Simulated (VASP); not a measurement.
# GaSb3 (Fm-3m) in VASP: notebook

The runs below take GaSb3 through single point, relaxation of cell and atoms, with PBE.

All numbers are computed with VASP 6.6.1; they aren't measurements. Logs are shortened: lines on timing, memory, paths and dates and some standing lists are left out, and cuts for length are marked.

## Step 1: The cell of the first run

The structure is cubic, space group Fm-3m (No. 225). The conventional cell has a = 6.861 Å, b = 6.861 Å, c = 6.861 Å, α = 90.00°, β = 90.00°, γ = 90.00°. Within 3.9 Å of Ga (site symmetry m-3m) lie 14 Sb at 2.97 to 3.43 Å. Sb (site symmetry -43m) has 4 Ga at 2.97 Å and 10 Sb at 2.97 to 3.43 Å within 3.9 Å. Sb (site symmetry m-3m) has 8 Sb at 2.97 Å and 6 Ga at 3.43 Å within 3.9 Å.

## Step 2: Single point, PBE

INCAR

```
SYSTEM = GaSb3
PREC = Accurate
ENCUT = 500
EDIFF = 1E-6
ISMEAR = -1
SIGMA = 0.05
LREAL = .FALSE.
LASPH = .TRUE.
NELM = 120
ALGO = Normal
ISIF = 2
LWAVE = .FALSE.
LCHARG = .FALSE.
GGA = PE
NBANDS = 22
GGA_COMPAT = .FALSE.
```

KPOINTS

```
regular mesh
0
G
  4 4 4
  0 0 0
```

POSCAR

```
GaSb3
1.0
    0.0000000000      3.4307088257      3.4307088257
    3.4307088257      0.0000000000      3.4307088257
    3.4307088257      3.4307088257      0.0000000000
Ga Sb
1 3
Direct
    0.0000000000      0.0000000000      0.0000000000
    0.2500000000      0.2500000000      0.2500000000
    0.7500000000      0.7500000000      0.7500000000
    0.5000000000      0.5000000000      0.5000000000
```

Potentials or basis: VASP PAW PBE potentials, release 64 (Ga_d, Sb).

Launch:

```console
> cat potpaw_PBE.64/Ga_d/POTCAR potpaw_PBE.64/Sb/POTCAR > POTCAR
> mpirun -np 1 vasp_std > vasp.out
```

OUTCAR:

```text
SYSTEM = GaSb3
   PREC = Accurate
   ENCUT = 500
   EDIFF = 1E-6
   ISMEAR = -1
   LREAL = .FALSE.
   LASPH = .TRUE.
   NELM = 120
   ISIF = 2
   GGA = PE

 ion  position               nearest neighbor table
   1  0.000  0.000  0.000-   3 2.97   3 2.97   3 2.97   2 2.97   3 2.97   2 2.97   2 2.97   2 2.97

   2  0.250  0.250  0.250-   1 2.97   1 2.97   1 2.97   1 2.97   4 2.97   4 2.97   4 2.97   4 2.97
                             3 3.43   3 3.43   3 3.43   3 3.43   3 3.43   3 3.43
   3  0.750  0.750  0.750-   4 2.97   4 2.97   4 2.97   1 2.97   4 2.97   1 2.97   1 2.97   1 2.97
                             2 3.43   2 3.43   2 3.43   2 3.43   2 3.43   2 3.43
   4  0.500  0.500  0.500-   2 2.97   2 2.97   2 2.97   2 2.97   3 2.97   3 2.97   3 2.97   3 2.97

  LATTYP: Found a face centered cubic cell.
 ALAT       =     6.8614176514

  Lattice vectors:

 A1 = (   0.0000000000,   3.4307088257,   3.4307088257)
 A2 = (   3.4307088257,   0.0000000000,   3.4307088257)
 A3 = (   3.4307088257,   3.4307088257,   0.0000000000)

Analysis of symmetry for initial positions (statically):
=====================================================================
 Subroutine PRICEL returns:
 Original cell was already a primitive cell.

 Routine SETGRP: Setting up the symmetry group for a
 face centered cubic supercell.

 Subroutine GETGRP returns: Found 48 space group operations
 (whereof 48 operations were pure point group operations)
 out of a pool of 48 trial point group operations.

The static configuration has the point symmetry O_h .

Analysis of symmetry for dynamics (positions and initial velocities):
=====================================================================
 Subroutine PRICEL returns:
 Original cell was already a primitive cell.

 Routine SETGRP: Setting up the symmetry group for a
 face centered cubic supercell.

 Subroutine GETGRP returns: Found 48 space group operations
 (whereof 48 operations were pure point group operations)
 out of a pool of 48 trial point group operations.

The dynamic configuration has the point symmetry O_h .

 Subroutine INISYM returns: Found 48 space group operations
 (whereof 48 operations are pure point group operations),
 and found     1 'primitive' translations

----------------------------------------------------------------------------------------

                                     Primitive cell

  volume of cell :      80.7573

  direct lattice vectors                    reciprocal lattice vectors
     0.000000000  3.430708826  3.430708826    -0.145742476  0.145742476  0.145742476
     3.430708826  0.000000000  3.430708826     0.145742476 -0.145742476  0.145742476
     3.430708826  3.430708826  0.000000000     0.145742476  0.145742476 -0.145742476

  length of vectors
     4.851754950  4.851754950  4.851754950     0.252433374  0.252433374  0.252433374

  position of ions in fractional coordinates (direct lattice)
     0.000000000  0.000000000  0.000000000
     0.250000000  0.250000000  0.250000000
     0.750000000  0.750000000  0.750000000
     0.500000000  0.500000000  0.500000000

  ion indices of the primitive-cell ions
   primitive index   ion index
                 1           1
                 2           2
                 3           3
                 4           4

----------------------------------------------------------------------------------------

 KPOINTS: regular mesh

Automatic generation of k-mesh.
 Grid dimensions read from file:
 generate k-points for:    4    4    4

 Generating k-lattice:

  Cartesian coordinates                     Fractional coordinates (reciprocal lattice)
    -0.036435619  0.036435619  0.036435619     0.250000000  0.000000000  0.000000000
     0.036435619 -0.036435619  0.036435619     0.000000000  0.250000000  0.000000000
     0.036435619  0.036435619 -0.036435619     0.000000000  0.000000000  0.250000000

  Length of vectors
     0.063108343  0.063108343  0.063108343

  Shift w.r.t. Gamma in fractional coordinates (k-lattice)
     0.000000000  0.000000000  0.000000000

 Subroutine IBZKPT returns following result:
 ===========================================

 Found      8 irreducible k-points:

 Following reciprocal coordinates:
            Coordinates               Weight
  0.000000  0.000000  0.000000      1.000000
  0.250000  0.000000  0.000000      8.000000
  0.500000  0.000000  0.000000      4.000000
  0.250000  0.250000  0.000000      6.000000
  0.500000  0.250000  0.000000     24.000000
 -0.250000  0.250000  0.000000     12.000000
  0.500000  0.500000  0.000000      3.000000
 -0.250000  0.500000  0.250000      6.000000
   k-points           NKPTS =      8   k-points in BZ     NKDIM =      8   number of bands    NBANDS=     22
   number of dos      NEDOS =    301   number of ions     NIONS =      4
   total plane-waves  NPLWV =  46656
   dimension x,y,z NGX =    36 NGY =   36 NGZ =   36
   dimension x,y,z NGXF=    72 NGYF=   72 NGZF=   72
   ions per type =               1   3
   NGX,Y,Z   is equivalent  to a cutoff of  12.34, 12.34, 12.34 a.u.
   NGXF,Y,Z  is equivalent  to a cutoff of  24.67, 24.67, 24.67 a.u.
 SYSTEM =  GaSb3
   PREC   = accura    normal or accurate (medium, high low for compatibility)
   ISTART =      0    job   : 0-new  1-cont  2-samecut
   ICHARG =      2    charge: 1-file 2-atom 10-const
   ISPIN  =      1    spin polarized calculation?
   LNONCOLLINEAR =      F non collinear calculations
   LSORBIT =      F    spin-orbit coupling
   LASPH  =      T    aspherical Exc in radial PAW
   ENCUT  =  500.0 eV  36.75 Ry    6.06 a.u.   8.85  8.85  8.85*2*pi/ulx,y,z
   NELM   =    120;   NELMIN=  2; NELMDL= -5     # of ELM steps
   EDIFF  = 0.1E-05   stopping-criterion for ELM
   LREAL  =      F    real-space projection
   EDIFFG = 0.1E-04   stopping-criterion for IOM
   NSW    =      0    number of steps for IOM
   IBRION =     -1    ionic relax: 0-MD 1-quasi-New 2-CG
   NFREE  =      0    steps in history (QN), initial steepest desc. (CG)
   ISIF   =      2    stress and relaxation
   ISYM   =      2    0-nonsym 1-usesym 2-fastsym
   POTIM  = 0.5000    time-step for ionic-motion
   TEBEG  =    0.0;   TEEND  =   0.0 temperature during run
   PSTRESS=    0.0 pullay stress
   NELECT =      28.0000    total number of electrons
   NUPDOWN=      -1.0000    fix difference up-down
   EMIN   =  10.00;   EMAX   =-10.00  energy-range for DOS
   EFERMI =   0.00;   METHOD = LEGACY
   ISMEAR =    -1;   SIGMA  =   0.05  broadening in eV -4-tet -1-fermi 0-gaus
   EFERMI_NEDOS =   21; number of points for ismear=-14 and -15
   IALGO  =     38    algorithm
   IMIX   =      4    mixing-type and parameters
     AMIX     =   0.40;   BMIX     =  1.00
     AMIX_MAG =   1.60;   BMIX_MAG =  1.00
  volume/ion in A,a.u.               =      20.19       136.24
  Fermi-wavevector in a.u.,A,eV,Ry     =   1.150095  2.173364 17.996672  1.322718
  Thomas-Fermi vector in A             =   2.286761
   LORBIT       =      0    0 simple, 1 ext, 2 COOP (PROOUT), +10 PAW based schemes
   GGA     = PE    functional components
   LHFCALC =     F    Hartree Fock is set to
   AEXX    =    0.0000 exact exchange contribution
   IVDW    =     0    specifies the selected vdW correction
   LEPSILON=     F    determine dielectric tensor
   LRPA    =     F    only Hartree local field effects (RPA)
 non-spin polarized calculation
  energy-cutoff  :      500.00
  volume of cell :       80.76
 maximum number of plane-waves:      2085
   NGX = 17   NGY = 17   NGZ = 17

 number of electron      27.9999984 magnetization

 Free energy of the ion-electron system (eV)
  ---------------------------------------------------
  ext. energy  EPLUGINS =         0.00000000
  ---------------------------------------------------
  free energy    TOTEN  =       -13.39603535 eV

  energy without entropy =      -13.35659026  energy(sigma->0) =      -13.37631280

 E-fermi :  10.8670     XC(G=0): -11.3584

 val. band max:       10.8659971588   @ k =   0.5000   0.2500   0.0000
 cond. band min:      10.8879709324   @ k =  -0.2500   0.2500   0.0000
 fundamental gap:      0.0219737736
 Fermi energy:        10.8669833482

 k-point     1 :       0.0000    0.0000    0.0000
  band No.  band energies     occupation
      1      -4.2526      2.00000
      2      -4.2526      2.00000
      3      -4.2526      2.00000
      4      -4.2214      2.00000
      5      -4.2214      2.00000
      6      -3.7614      2.00000
[... 14 lines left out ...]
     21      19.8986      0.00000
     22      19.8986      0.00000

 k-point     2 :       0.2500    0.0000    0.0000
  band No.  band energies     occupation
      1      -4.2630      2.00000
      2      -4.2491      2.00000
      3      -4.2491      2.00000
      4      -4.2228      2.00000
      5      -4.2228      2.00000
      6      -3.1513      2.00000
[... 14 lines left out ...]
     21      16.0792      0.00000
     22      17.6013      0.00000

 k-point     3 :       0.5000    0.0000    0.0000
  band No.  band energies     occupation
      1      -4.2751      2.00000
      2      -4.2467      2.00000
      3      -4.2467      2.00000
      4      -4.2232      2.00000
      5      -4.2232      2.00000
      6      -1.7166      2.00000
[... 14 lines left out ...]
     21      17.6630      0.00000
     22      20.3057      0.00000

 k-point     4 :       0.2500    0.2500    0.0000
  band No.  band energies     occupation
      1      -4.2660      2.00000
      2      -4.2457      2.00000
      3      -4.2457      2.00000
      4      -4.2313      2.00000
      5      -4.2202      2.00000
      6      -2.9458      2.00000
[... 14 lines left out ...]
     21      16.7529      0.00000
     22      16.7529      0.00000

 k-point     5 :       0.5000    0.2500    0.0000
  band No.  band energies     occupation
      1      -4.2702      2.00000
      2      -4.2494      2.00000
      3      -4.2419      2.00000
      4      -4.2345      2.00000
      5      -4.2215      2.00000
      6      -1.5772      2.00000
[... 14 lines left out ...]
     21      17.2222      0.00000
     22      17.4076      0.00000

 k-point     6 :      -0.2500    0.2500    0.0000
  band No.  band energies     occupation
      1      -4.2618      2.00000
      2      -4.2565      2.00000
      3      -4.2445      2.00000
      4      -4.2275      2.00000
      5      -4.2251      2.00000
      6      -2.1496      2.00000
[... 14 lines left out ...]
     21      17.8396      0.00000
     22      18.4930      0.00000

 k-point     7 :       0.5000    0.5000    0.0000
  band No.  band energies     occupation
      1      -4.2800      2.00000
      2      -4.2438      2.00000
      3      -4.2379      2.00000
      4      -4.2379      2.00000
      5      -4.2190      2.00000
      6      -0.7265      2.00000
[... 14 lines left out ...]
     21      16.5178      0.00000
     22      16.5199      0.00000

 k-point     8 :      -0.2500    0.5000    0.2500
  band No.  band energies     occupation
      1      -4.2613      2.00000
      2      -4.2613      2.00000
      3      -4.2379      2.00000
      4      -4.2374      2.00000
      5      -4.2228      2.00000
      6      -0.1947      2.00000
[... 14 lines left out ...]
     21      15.4563      0.00000
     22      20.1251      0.00000

------------------------ aborting loop because EDIFF is reached ----------------------------------------

  FORCE on cell =-STRESS in cart. coord.  units (eV):
  Direction    XX          YY          ZZ          XY          YZ          ZX
  --------------------------------------------------------------------------------------
  -------------------------------------------------------------------------------------
  Total       10.1179819     10.1179819     10.1179819      0.0000000      0.0000000     -0.0000000
  in kB      200.7349089    200.7349089    200.7349089      0.0000000      0.0000000     -0.0000000
  external PRESSURE =     200.7349089 kB  Pullay stress =       0.0000000 kB

 VOLUME and BASIS-vectors are now :
 -----------------------------------------------------------------------------
  energy-cutoff  :      500.00
  volume of cell :       80.76
      direct lattice vectors                 reciprocal lattice vectors
     0.000000000  3.430708826  3.430708826    -0.145742476  0.145742476  0.145742476
     3.430708826  0.000000000  3.430708826     0.145742476 -0.145742476  0.145742476
     3.430708826  3.430708826  0.000000000     0.145742476  0.145742476 -0.145742476

 POSITION                                       TOTAL-FORCE (eV/Angst)
 -----------------------------------------------------------------------------------
      0.00000      0.00000      0.00000        -0.000000      0.000000      0.000000
      1.71535      1.71535      1.71535        -0.000000      0.000000     -0.000000
      5.14606      5.14606      5.14606         0.000000     -0.000000      0.000000
      3.43071      3.43071      3.43071        -0.000000      0.000000      0.000000
 -----------------------------------------------------------------------------------
    total drift:                               -0.000000      0.000000      0.000000

  FREE ENERGIE OF THE ION-ELECTRON SYSTEM (eV)
  ---------------------------------------------------
  free  energy   TOTEN  =       -13.3960353459 eV

  energy  without entropy=      -13.3565902558  energy(sigma->0) =      -13.37631280
```

Wall time 11 s (1 thread of Intel Xeon 6975P-C (Granite Rapids), shared host); peak memory 0.2 GiB.

Results:

* Free energy: -13.3960 eV
* Pressure: 20.1 GPa
* Band gap on the k mesh: zero (bands 14 and 15 overlap by 3.92 eV)

Caveat: the k points lie up to 0.40 Å⁻¹ apart, too coarse for converged energies and pressures of a metal; spin-orbit coupling is left out, which moves the levels of the heavy elements.

## Step 3: Relaxation of cell and atoms, PBE, target pressure 20 GPa, at which the enthalpy is minimised

This run uses another cell than the first one, of 25.96 Å³/atom.

INCAR

```
PREC = Accurate
ENCUT = 500
EDIFF = 1E-7
ISMEAR = -1
SIGMA = 0.05
LREAL = False
LASPH = True
NELM = 120
ALGO = Normal
ISIF = 3
LWAVE = False
LCHARG = False
GGA = PE
IBRION = 2
NSW = 80
EDIFFG = -0.01
PSTRESS = 200.0
GGA_COMPAT = False
NELMIN = 4
```

KPOINTS

```
Automatic mesh
0
Gamma
  4 4 4
```

POSCAR

```
GaSb3
1.0
    0.0000000000      3.7305950000      3.7305950000
    3.7305950000      0.0000000000      3.7305950000
    3.7305950000      3.7305950000      0.0000000000
Ga Sb
1 3
Direct
    0.0000000000      0.0000000000      0.0000000000
    0.2500000000      0.2500000000      0.2500000000
    0.7500000000      0.7500000000      0.7500000000
    0.5000000000      0.5000000000      0.5000000000
```

Potentials or basis: VASP PAW PBE potentials, release 64 (Ga_d, Sb).

Launch:

```console
> cat potpaw_PBE.64/Ga_d/POTCAR potpaw_PBE.64/Sb/POTCAR > POTCAR
> mpirun -np 1 vasp_std > vasp.out
```

It took 93 s on 1 thread of Intel Xeon 6975P-C (Granite Rapids), shared host; peak memory 0.23 GiB.

Results (log left out):

```yaml
Free_energy: -13.4011 eV
Relaxed_volume: 20.20 Å³/atom
Relaxed_cell: a = 4.852 Å, b = 4.852 Å, c = 4.852 Å, α = 60.00°, β = 60.00°, γ = 60.00°
Space_group_after_relaxing_to_0.1_Å: Fm-3m (No. 225)
Energy_change_on_relaxing_the_run_minimises_the_enthalpy: +224.5 meV/atom
Ionic_steps: 5
Pressure_after_relaxing: 20.0 GPa
```

Step by step:
| step | energy change (eV) | largest force (eV/Å) | pressure (GPa) | volume (Å³) |
| --- | --- | --- | --- | --- |
| 1 | 0.0000 | 0.0000 | -2.39 | 103.84 |
| 2 | 8.7931 | 0.0000 | 115.46 | 58.30 |
| 3 | 0.6870 | 0.0000 | 16.82 | 82.63 |
| 4 | 0.8229 | 0.0000 | 18.90 | 81.41 |
| 5 | 0.8982 | 0.0000 | 20.02 | 80.79 |

Final structure:
```
Ga Sb
1.0
     0.00000    3.43112    3.43112
     3.43112    0.00000    3.43112
     3.43112    3.43112    0.00000
Ga Sb
1 3
Direct
  0.00000 0.00000 0.00000
  0.25000 0.25000 0.25000
  0.75000 0.75000 0.75000
  0.50000 0.50000 0.50000
```

Levels at points of the mesh, in eV from the Fermi level:
```
           k point  band 10  band 11  band 12  band 13  band 14  band 15  band 16  band 17  band 18
(0.00, 0.00, 0.00)    -3.49    -3.49    -3.26    -3.26    -3.26    -2.05    -1.28    -1.28    -1.28
(0.50, 0.00, 0.00)    -4.69    -4.69    -3.66    -3.66     0.17     0.54     2.32     2.32     3.01
(0.50, 0.50, 0.00)    -6.81    -6.81     1.36     1.36     1.65     2.07     2.19     2.19     2.81
```

Caveat: the k points lie up to 0.40 Å⁻¹ apart in the final cell; the cell is relaxed towards a set pressure, so the run minimises the enthalpy, not the energy; the volume moved by over 15 % at a fixed basis, so the end points are rough; the highest band isn't always empty, so the run may have too few bands; spin-orbit coupling is left out, which moves the levels of the heavy elements.

The «fundamental gap» in VASP's log is the distance between the sampled levels on either side of the Fermi energy, which even a metal has on a finite mesh.

Checking the settings:

There is a warning in the output of one of the VASP runs behind these results (GaSb3, PBE, 4×4×4 mesh):

```
Your highest band is occupied at some k-points! Unless you are
performing a calculation for an insulator or semiconductor, without
unoccupied bands, you have included TOO FEW BANDS!! Please increase
the parameter NBANDS in file INCAR to ensure that the highest band
is unoccupied at all k-points. It is always recommended to include
a few unoccupied bands to accelerate the convergence of
molecular-dynamics runs (even for insulators or semiconductors),
since the presence of unoccupied bands improves wavefunction
prediction and helps to suppress 'band-crossings'.
```

With 18 bands the highest one wasn't always empty. A run without an empty band can't tell whether further states should be occupied, and if they should, its results are off.

The run was repeated with this line in the INCAR, and nothing else changed:

```
NBANDS = 26
```

The warning no longer appears.

|  | first run | second run |
| --- | --- | --- |
| energy per atom, σ → 0 (eV) | -3.3453 | -3.3453 |
| relaxed volume per atom (Å³) | 20.20 | 20.20 |
| relaxed length of the first cell vector (Å) | 4.852 | 4.852 |

Here the values hardly move, which could only be known by checking.

Both runs used VASP 6.6.1, the later one in a build with local bug fixes. The second took 83 s on one core of an Intel Xeon 6975P-C, on a shared host.
